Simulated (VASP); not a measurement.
# MgO (I4mm) in VASP: further runs

The runs below take MgO through single point, with LDA.

Program: VASP 6.6.1. These are calculated values, not measurements. Logs are shortened: lines on timing, memory, paths and dates and some standing lists are left out, and cuts for length are marked.

**1. The cell of the first run**

The structure is tetragonal, space group I4mm (No. 107). Conventional cell: a = 3.020 Å, b = 3.020 Å, c = 4.270 Å, α = 90.00°, β = 90.00°, γ = 90.00°. Mg (site symmetry 4mm) has 6 O at 2.11 to 2.16 Å within 2.8 Å. O (site symmetry 4mm) has 6 Mg at 2.11 to 2.16 Å within 2.8 Å.

**2. Single point, LDA (all O atoms moved +0.025 Å, as atom 2 along Cartesian [0 0 1])**

INCAR

```
PREC = Accurate
ENCUT = 600
EDIFF = 1E-6
ISMEAR = 0
SIGMA = 0.05
LREAL = F
LASPH = T
NELM = 120
ALGO = Normal
ISIF = 2
LWAVE = F
LCHARG = T
GGA = CA
LELF = T
LVHAR = T
NBANDS = 15
GGA_COMPAT = F
```

KPOINTS

```
regular mesh
0
Gamma
  10 10 10
```

POSCAR

```
MgO
1.0
    0.0000000000      2.1351500000      2.1351500000
    2.1351500000      0.0000000000      2.1351500000
    2.1351500000      2.1351500000      0.0000000000
Mg O
1 1
Direct
    0.0000000000      0.0000000000      0.0000000000
    0.5058543896      0.5058543896      0.4941456104
```

Potentials or basis: VASP PAW LDA potentials, release 64 (Mg_sv, O).

Started as:

```
cat potpaw_LDA.64/Mg_sv/POTCAR potpaw_LDA.64/O/POTCAR > POTCAR
mpirun -np 1 vasp_std > vasp.out
```

OUTCAR:

```text
PREC = Accurate
   ENCUT = 600
   EDIFF = 1E-6
   ISMEAR = 0
   LREAL = F
   LASPH = T
   NELM = 120
   ISIF = 2
   GGA = CA

 ion  position               nearest neighbor table
   1  0.000  0.000  0.000-   2 2.11
   2  0.506  0.506  0.494-   1 2.11

  LATTYP: Found a face centered cubic cell.
 ALAT       =     4.2703000000

  Lattice vectors:

 A1 = (   0.0000000000,   2.1351500000,   2.1351500000)
 A2 = (   2.1351500000,   0.0000000000,   2.1351500000)
 A3 = (   2.1351500000,   2.1351500000,   0.0000000000)

Analysis of symmetry for initial positions (statically):
=====================================================================
 Subroutine PRICEL returns:
 Original cell was already a primitive cell.

 Routine SETGRP: Setting up the symmetry group for a
 face centered cubic supercell.

 Subroutine GETGRP returns: Found  8 space group operations
 (whereof  8 operations were pure point group operations)
 out of a pool of 48 trial point group operations.

The static configuration has the point symmetry C_4v.

Analysis of symmetry for dynamics (positions and initial velocities):
=====================================================================
 Subroutine PRICEL returns:
 Original cell was already a primitive cell.

 Routine SETGRP: Setting up the symmetry group for a
 face centered cubic supercell.

 Subroutine GETGRP returns: Found  8 space group operations
 (whereof  8 operations were pure point group operations)
 out of a pool of 48 trial point group operations.

The dynamic configuration has the point symmetry C_4v.

 Subroutine INISYM returns: Found  8 space group operations
 (whereof  8 operations are pure point group operations),
 and found     1 'primitive' translations

----------------------------------------------------------------------------------------

                                     Primitive cell

  volume of cell :      19.4677

  direct lattice vectors                    reciprocal lattice vectors
     0.000000000  2.135150000  2.135150000    -0.234175585  0.234175585  0.234175585
     2.135150000  0.000000000  2.135150000     0.234175585 -0.234175585  0.234175585
     2.135150000  2.135150000  0.000000000     0.234175585  0.234175585 -0.234175585

  length of vectors
     3.019558088  3.019558088  3.019558088     0.405604011  0.405604011  0.405604011

  position of ions in fractional coordinates (direct lattice)
     0.000000000  0.000000000  0.000000000
     0.505854390  0.505854390  0.494145610

  ion indices of the primitive-cell ions
   primitive index   ion index
                 1           1
                 2           2

----------------------------------------------------------------------------------------

 KPOINTS: regular mesh

Automatic generation of k-mesh.
 Grid dimensions read from file:
 generate k-points for:   10   10   10

 Generating k-lattice:

  Cartesian coordinates                     Fractional coordinates (reciprocal lattice)
    -0.023417558  0.023417558  0.023417558     0.100000000  0.000000000  0.000000000
     0.023417558 -0.023417558  0.023417558     0.000000000  0.100000000  0.000000000
     0.023417558  0.023417558 -0.023417558     0.000000000  0.000000000  0.100000000

  Length of vectors
     0.040560401  0.040560401  0.040560401

  Shift w.r.t. Gamma in fractional coordinates (k-lattice)
     0.000000000  0.000000000  0.000000000

 Subroutine IBZKPT returns following result:
 ===========================================

 Found    102 irreducible k-points:

 Following reciprocal coordinates:
            Coordinates               Weight
  0.000000  0.000000  0.000000      1.000000
  0.100000  0.000000  0.000000      8.000000
  0.200000  0.000000  0.000000      8.000000
  0.300000  0.000000  0.000000      8.000000
  0.400000  0.000000  0.000000      8.000000
  0.500000  0.000000  0.000000      4.000000
[... 16 lines left out ...]
 -0.100000  0.100000  0.000000      4.000000
  0.000000 -0.100000  0.100000      8.000000
 [... further k-points ...]
   k-points           NKPTS =    102   k-points in BZ     NKDIM =    102   number of bands    NBANDS=     15
   number of dos      NEDOS =    301   number of ions     NIONS =      2
   total plane-waves  NPLWV =  13824
   dimension x,y,z NGX =    24 NGY =   24 NGZ =   24
   dimension x,y,z NGXF=    48 NGYF=   48 NGZF=   48
   ions per type =               1   1
   NGX,Y,Z   is equivalent  to a cutoff of  13.21, 13.21, 13.21 a.u.
   NGXF,Y,Z  is equivalent  to a cutoff of  26.43, 26.43, 26.43 a.u.
 SYSTEM =  unknown system
   PREC   = accura    normal or accurate (medium, high low for compatibility)
   ISTART =      0    job   : 0-new  1-cont  2-samecut
   ICHARG =      2    charge: 1-file 2-atom 10-const
   ISPIN  =      1    spin polarized calculation?
   LNONCOLLINEAR =      F non collinear calculations
   LSORBIT =      F    spin-orbit coupling
   LASPH  =      T    aspherical Exc in radial PAW
   ENCUT  =  600.0 eV  44.10 Ry    6.64 a.u.   6.03  6.03  6.03*2*pi/ulx,y,z
   NELM   =    120;   NELMIN=  2; NELMDL= -5     # of ELM steps
   EDIFF  = 0.1E-05   stopping-criterion for ELM
   LREAL  =      F    real-space projection
   EDIFFG = 0.1E-04   stopping-criterion for IOM
   NSW    =      0    number of steps for IOM
   IBRION =     -1    ionic relax: 0-MD 1-quasi-New 2-CG
   NFREE  =      0    steps in history (QN), initial steepest desc. (CG)
   ISIF   =      2    stress and relaxation
   ISYM   =      2    0-nonsym 1-usesym 2-fastsym
   POTIM  = 0.5000    time-step for ionic-motion
   TEBEG  =    0.0;   TEEND  =   0.0 temperature during run
   PSTRESS=    0.0 pullay stress
   NELECT =      16.0000    total number of electrons
   NUPDOWN=      -1.0000    fix difference up-down
   EMIN   =  10.00;   EMAX   =-10.00  energy-range for DOS
   EFERMI =   0.00;   METHOD = LEGACY
   ISMEAR =     0;   SIGMA  =   0.05  broadening in eV -4-tet -1-fermi 0-gaus
   EFERMI_NEDOS =   21; number of points for ismear=-14 and -15
   IALGO  =     38    algorithm
   IMIX   =      4    mixing-type and parameters
     AMIX     =   0.40;   BMIX     =  1.00
     AMIX_MAG =   1.60;   BMIX_MAG =  1.00
  volume/ion in A,a.u.               =       9.73        65.69
  Fermi-wavevector in a.u.,A,eV,Ry     =   1.533474  2.897846 31.994681  2.351543
  Thomas-Fermi vector in A             =   2.640536
   LORBIT       =      0    0 simple, 1 ext, 2 COOP (PROOUT), +10 PAW based schemes
   GGA     = CA    functional components
   LHFCALC =     F    Hartree Fock is set to
   AEXX    =    0.0000 exact exchange contribution
   IVDW    =     0    specifies the selected vdW correction
   LEPSILON=     F    determine dielectric tensor
   LRPA    =     F    only Hartree local field effects (RPA)
 non-spin polarized calculation
 Gauss-broadening in eV      SIGMA  =   0.05
  energy-cutoff  :      600.00
  volume of cell :       19.47
 maximum number of plane-waves:       666
   NGX = 13   NGY = 13   NGZ = 13

 number of electron      16.0000028 magnetization

 Free energy of the ion-electron system (eV)
  ---------------------------------------------------
  ext. energy  EPLUGINS =         0.00000000
  ---------------------------------------------------
  free energy    TOTEN  =       -13.19825071 eV

  energy without entropy =      -13.19825071  energy(sigma->0) =      -13.19825071

 E-fermi :   2.6568     XC(G=0): -11.7221

 val. band max:        2.2950731108   @ k =   0.0000   0.0000   0.0000
 cond. band min:       6.5862014396   @ k =   0.0000   0.0000   0.0000
 fundamental gap:      4.2911283287
 Fermi energy:         2.6568374604

 k-point     1 :       0.0000    0.0000    0.0000
  band No.  band energies     occupation
      1     -69.1799      2.00000
      2     -36.6513      2.00000
      3     -36.6513      2.00000
      4     -36.6513      2.00000
      5     -14.4829      2.00000
      6       2.2942      2.00000
      7       2.2951      2.00000
      8       2.2951      2.00000
      9       6.5862      0.00000
     10      17.5955      0.00000
     11      17.5967      0.00000
     12      17.5967      0.00000
     13      21.5125      0.00000
     14      23.1018      0.00000
     15      23.1029      0.00000

 k-point     2 :       0.1000    0.0000    0.0000
  band No.  band energies     occupation
      1     -69.1790      2.00000
      2     -36.6587      2.00000
      3     -36.6520      2.00000
      4     -36.6520      2.00000
      5     -14.3779      2.00000
      6       1.6447      2.00000
      7       2.2306      2.00000
      8       2.2310      2.00000
      9       7.2136      0.00000
     10      16.3812      0.00000
     11      17.8196      0.00000
     12      17.8200      0.00000
     13      22.2947      0.00000
     14      22.2966      0.00000
     15      23.0522      0.00000

 k-point     3 :       0.2000    0.0000    0.0000
  band No.  band energies     occupation
      1     -69.1772      2.00000
      2     -36.6780      2.00000
      3     -36.6541      2.00000
      4     -36.6541      2.00000
      5     -14.0899      2.00000
      6       0.3504      2.00000
      7       2.0675      2.00000
      8       2.0679      2.00000
      9       8.3914      0.00000
     10      14.8770      0.00000
     11      18.2433      0.00000
     12      18.2441      0.00000
     13      21.5927      0.00000
     14      21.5958      0.00000
     15      23.6240      0.00000

 k-point     4 :       0.3000    0.0000    0.0000
  band No.  band energies     occupation
      1     -69.1747      2.00000
      2     -36.7016      2.00000
      3     -36.6566      2.00000
      4     -36.6566      2.00000
      5     -13.7021      2.00000
      6      -0.9324      2.00000
      7       1.8758      2.00000
      8       1.8761      2.00000
      9       9.3287      0.00000
     10      14.1357      0.00000
     11      18.2710      0.00000
     12      18.2712      0.00000
     13      22.0527      0.00000
     14      22.0546      0.00000
     15      23.0219      0.00000
[... 307 lines left out ...]
 k-point    22 :       0.0000   -0.2000    0.1000
  band No.  band energies     occupation
      1     -69.1758      2.00000
      2     -36.6868      2.00000
      3     -36.6608      2.00000
      4     -36.6538      2.00000
      5     -13.8938      2.00000
      6      -0.1702      2.00000
      7       1.6551      2.00000
      8       2.0294      2.00000
      9       9.1265      0.00000
     10      14.2944      0.00000
     11      17.7278      0.00000
     12      18.8021      0.00000
     13      20.3421      0.00000
     14      22.4712      0.00000
     15      24.6196      0.00000

 k-point    23 :      -0.1000    0.1000    0.0000
  band No.  band energies     occupation
      1     -69.1780      2.00000
      2     -36.6681      2.00000
      3     -36.6564      2.00000
      4     -36.6521      2.00000
      5     -14.2131      2.00000
      6       0.9372      2.00000
      7       1.9725      2.00000
      8       2.1847      2.00000
      9       8.0003      0.00000
     10      15.3325      0.00000
     11      17.9119      0.00000
     12      18.2467      0.00000
     13      20.9175      0.00000
     14      22.3984      0.00000
     15      24.3839      0.00000

 k-point    24 :       0.0000   -0.1000    0.1000
  band No.  band energies     occupation
      1     -69.1780      2.00000
      2     -36.6681      2.00000
      3     -36.6564      2.00000
      4     -36.6521      2.00000
      5     -14.2131      2.00000
      6       0.9374      2.00000
      7       1.9727      2.00000
      8       2.1844      2.00000
      9       7.9998      0.00000
     10      15.3331      0.00000
     11      17.9111      0.00000
     12      18.2473      0.00000
     13      20.9212      0.00000
     14      22.3979      0.00000
     15      24.3787      0.00000

 [... further k-points ...]
[... 5 lines left out ...]
  --------------------------------------------------------------------------------------
  -------------------------------------------------------------------------------------
  Total       -1.3920200     -1.3920200     -1.3695251      0.0000000      0.0000000      0.0000000
  in kB     -114.5620761   -114.5620761   -112.7107659      0.0000000      0.0000000      0.0000000
  external PRESSURE =    -113.9449727 kB  Pullay stress =       0.0000000 kB

 VOLUME and BASIS-vectors are now :
 -----------------------------------------------------------------------------
  energy-cutoff  :      600.00
  volume of cell :       19.47
      direct lattice vectors                 reciprocal lattice vectors
     0.000000000  2.135150000  2.135150000    -0.234175585  0.234175585  0.234175585
     2.135150000  0.000000000  2.135150000     0.234175585 -0.234175585  0.234175585
     2.135150000  2.135150000  0.000000000     0.234175585  0.234175585 -0.234175585

 POSITION                                       TOTAL-FORCE (eV/Angst)
 -----------------------------------------------------------------------------------
      0.00000      0.00000      0.00000         0.000000      0.000000      0.104186
      2.13515      2.13515      2.16015         0.000000      0.000000     -0.104186
 -----------------------------------------------------------------------------------
    total drift:                               -0.000001     -0.000001     -0.000208

  FREE ENERGIE OF THE ION-ELECTRON SYSTEM (eV)
  ---------------------------------------------------
  free  energy   TOTEN  =       -13.1982507104 eV

  energy  without entropy=      -13.1982507104  energy(sigma->0) =      -13.19825071
```

Wall time 18 s (1 thread of Intel Xeon Platinum 8259CL at 2.50GHz (Skylake/Cascade Lake), shared host); peak memory 0.14 GiB.

What came out:

```
Free energy            : -13.1983 eV
Pressure               : -11.4 GPa
Largest force          : 0.104 eV/Å
Band gap on the k mesh : 4.29 eV, direct
```

Forces on the atoms (eV/Å):
```
Mg   0.000  0.000  0.104
O    0.000  0.000 -0.104
```

Caveat: the cell differs from its parent crystal (all O atoms moved +0.025 Å, as atom 2 along Cartesian [0 0 1]); the cutoff is under 1.25 times the usual one of these potentials, so pressure, stress and relaxed cells hold a basis-set (Pulay) error.

**3. Single point, LDA (all O atoms moved +0.087 Å, as atom 2 along Cartesian [0 0 1])**

INCAR

```
PREC = Accurate
ENCUT = 600
EDIFF = 1E-6
ISMEAR = 0
SIGMA = 0.05
LREAL = False
LASPH = True
NELM = 120
ALGO = Normal
ISIF = 2
LWAVE = False
LCHARG = False
GGA = CA
NBANDS = 15
GGA_COMPAT = False
```

KPOINTS is that of step 2.

Changes to POSCAR since step 2:

```diff
@@ -9,2 +9,2 @@
     0.0000000000      0.0000000000      0.0000000000
-    0.5058543896      0.5058543896      0.4941456104
+    0.5204903637      0.5204903637      0.4795096363
```

Potentials or basis: VASP PAW LDA potentials, release 64 (Mg_sv, O).

Started as:

```
cat potpaw_LDA.64/Mg_sv/POTCAR potpaw_LDA.64/O/POTCAR > POTCAR
mpirun -np 1 vasp_std > vasp.out
```

Wall time 18 s (1 thread of Intel Xeon Platinum 8488C (Sapphire Rapids), shared host); peak memory 0.14 GiB.

It converged, with:

| Property | Result |
| --- | --- |
| Free energy | -13.1832 eV |
| Pressure | -10.8 GPa |
| Largest force | 0.385 eV/Å |
| Band gap on the k mesh | 4.29 eV, direct |

Forces in eV/Å, atoms in the order of the input:
```
Mg   0.000  0.000  0.385
O    0.000  0.000 -0.385
```

Stress tensor (GPa, compression positive):
```
-11.55   0.00   0.00
  0.00 -11.55   0.00
  0.00   0.00  -9.27
```

Levels at points of the mesh, in eV from the valence-band top:
| k point | band 5 | band 6 | band 7 | band 8 | band 9 | band 10 | band 11 | band 12 |
| --- | --- | --- | --- | --- | --- | --- | --- | --- |
| (0.00, 0.00, 0.00) | -16.78 | -0.01 | 0.00 | 0.00 | 4.29 | 15.32 | 15.33 | 15.33 |
| (0.50, 0.00, 0.00) | -15.51 | -4.50 | -0.62 | -0.62 | 7.49 | 11.93 | 15.59 | 15.62 |
| (0.50, 0.50, 0.00) | -15.29 | -3.94 | -1.30 | -1.30 | 8.85 | 9.28 | 12.48 | 18.05 |
| (0.00, 0.50, 0.50) | -15.29 | -3.95 | -1.31 | -1.31 | 8.87 | 9.29 | 12.48 | 18.03 |

Caveat: the cell differs from its parent crystal (all O atoms moved +0.087 Å, as atom 2 along Cartesian [0 0 1]); the cutoff is under 1.25 times the usual one of these potentials, so pressure, stress and relaxed cells hold a basis-set (Pulay) error.

**4. Single point, LDA (all O atoms moved -0.100 Å, as atom 2 along Cartesian [0 0 1])**

INCAR

```
PREC = Accurate
ENCUT = 600
EDIFF = 1E-6
ISMEAR = 0
SIGMA = 0.05
LREAL = F
LASPH = T
NELM = 120
ALGO = Normal
ISIF = 2
LWAVE = F
LCHARG = F
GGA = CA
NBANDS = 15
GGA_COMPAT = F
```

KPOINTS is that of step 3.

Changes to POSCAR since step 3:

```diff
@@ -9,2 +9,2 @@
     0.0000000000      0.0000000000      0.0000000000
-    0.5204903637      0.5204903637      0.4795096363
+    0.4765824415      0.4765824415      0.5234175585
```

Started as:

```
cat potpaw_LDA.64/Mg_sv/POTCAR potpaw_LDA.64/O/POTCAR > POTCAR
mpirun -np 1 vasp_std > vasp.out
```

Run time: 9.7 s. Hardware: 1 thread of Intel Xeon 6975P-C (Granite Rapids), shared host; peak memory 0.14 GiB.

It converged, with:

```yaml
Free_energy: -13.1780 eV
Pressure: -10.6 GPa
Largest_force: 0.448 eV/Å
Band_gap_on_the_k_mesh: 4.29 eV, direct
```

Forces in eV/Å, atoms in the order of the input:
```
Mg   0.000  0.000 -0.448
O    0.000  0.000  0.448
```

Stress tensor (GPa, compression positive):
```
-11.58   0.00   0.00
  0.00 -11.58   0.00
  0.00   0.00  -8.59
```

Levels at points of the mesh, in eV from the valence-band top:
```tsv
k point	band 5	band 6	band 7	band 8	band 9	band 10	band 11	band 12
(0.00, 0.00, 0.00)	-16.77	-0.01	0.00	0.00	4.29	15.32	15.34	15.34
(0.50, 0.00, 0.00)	-15.51	-4.50	-0.62	-0.61	7.49	11.93	15.59	15.63
(0.50, 0.50, 0.00)	-15.29	-3.94	-1.30	-1.30	8.86	9.27	12.49	18.05
(0.00, 0.50, 0.50)	-15.29	-3.95	-1.31	-1.30	8.88	9.28	12.48	18.03
```

Caveat: the cell differs from its parent crystal (all O atoms moved -0.100 Å, as atom 2 along Cartesian [0 0 1]); the cutoff is under 1.25 times the usual one of these potentials, so pressure, stress and relaxed cells hold a basis-set (Pulay) error.

**5. Single point, LDA (all O atoms moved +0.013 Å, as atom 2 along Cartesian [0 0 1])**

INCAR

```
SYSTEM = MgO
PREC     = Accurate       ! precision mode
ENCUT    = 600            ! plane-wave cutoff, eV
EDIFF    = 1E-6           ! SCF threshold, eV
ISMEAR   = 0              ! smearing method
SIGMA    = 0.05           ! smearing width, eV
LREAL    = .False.        ! projectors in reciprocal space
LASPH    = .True.         ! aspherical terms in the spheres
NELM     = 120            ! most SCF steps
ALGO     = Normal         ! electronic algorithm
ISIF     = 2              ! what is computed and relaxed
LWAVE    = .False.        ! write WAVECAR
LCHARG   = .False.        ! write CHGCAR
NBANDS   = 15             ! bands
GGA_COMPAT= .False.
```

KPOINTS

```
regular mesh
0
Gamma
  10 10 10
  0 0 0
```

Changes to POSCAR since step 4:

```diff
@@ -9,2 +9,2 @@
     0.0000000000      0.0000000000      0.0000000000
-    0.4765824415      0.4765824415      0.5234175585
+    0.5029271948      0.5029271948      0.4970728052
```

Started as:

```
cat potpaw_LDA.64/Mg_sv/POTCAR potpaw_LDA.64/O/POTCAR > POTCAR
mpirun -np 1 vasp_std > vasp.out
```

Wall time 13 s (1 thread of Intel Xeon Platinum 8375C at 2.90GHz (Ice Lake), shared host); peak memory 0.15 GiB.

It converged, with:

- Free energy: -13.1992 eV
- Pressure: -11.4 GPa
- Largest force: 0.052 eV/Å
- Band gap on the k mesh: 4.29 eV, direct

Forces on the atoms (eV/Å):
```
Mg   0.000  0.000  0.052
O    0.000  0.000 -0.052
```

Levels at points of the mesh, in eV from the valence-band top:
```tsv
k point	band 4	band 5	band 6	band 7	band 8	band 9	band 10	band 11	band 12	band 13
(0.00, 0.00, 0.00)	-38.95	-16.78	0.00	0.00	0.00	4.29	15.30	15.30	15.30	19.22
(0.50, 0.00, 0.00)	-38.96	-15.51	-4.51	-0.62	-0.62	7.48	11.96	15.59	15.59	20.04
(0.50, 0.50, 0.00)	-38.97	-15.29	-3.96	-1.31	-1.31	8.85	9.32	12.47	18.04	18.04
(0.00, 0.50, 0.50)	-38.97	-15.29	-3.96	-1.31	-1.31	8.85	9.32	12.47	18.04	18.04
```

Caveat: the cell differs from its parent crystal (all O atoms moved +0.013 Å, as atom 2 along Cartesian [0 0 1]); the cutoff is under 1.25 times the usual one of these potentials, so pressure, stress and relaxed cells hold a basis-set (Pulay) error.

A second look at the settings:

A setting needs another look in the VASP runs behind these results. With these potentials the plane-wave cutoff is too low for an accurate stress. An incomplete basis shows most in the stress, where it acts as a false pressure (Pulay stress), and so also in a relaxed cell. The usual choice for stresses is about 1.3 times the largest ENMAX.

The runs in the next table were repeated with the change shown and all else as before. Rows with the same label are different runs.

| run | change | quantity | first run | second run |
| --- | --- | --- | --- | --- |
| MgO, LDA, 10×10×10 mesh, Mg_sv, GGA CA | ENCUT 600 → 650 | pressure (GPa) | -10.58 | -10.93 |
| MgO, LDA, 10×10×10 mesh, Mg_sv, GGA CA | ENCUT 600 → 650 | pressure (GPa) | -10.79 | -11.13 |
| MgO, LDA, 10×10×10 mesh, Mg_sv, GGA CA, LELF .TRUE., LVHAR .TRUE. | ENCUT 600 → 650 | pressure (GPa) | -11.39 | -11.73 |
| MgO, LDA, 10×10×10 mesh, Mg_sv | ENCUT 600 → 650 | pressure (GPa) | -11.44 | -11.78 |

As far as this setting goes, the second runs' values are the better ones. The other settings and the input cells are as before, and weren't tested. What the text above works out from the first values needs another look.

All runs used VASP 6.6.1, the later ones in a build with local bug fixes that don't change this comparison. The second runs took 14 s to 32 s each on one core of an Intel Xeon, on a shared host.
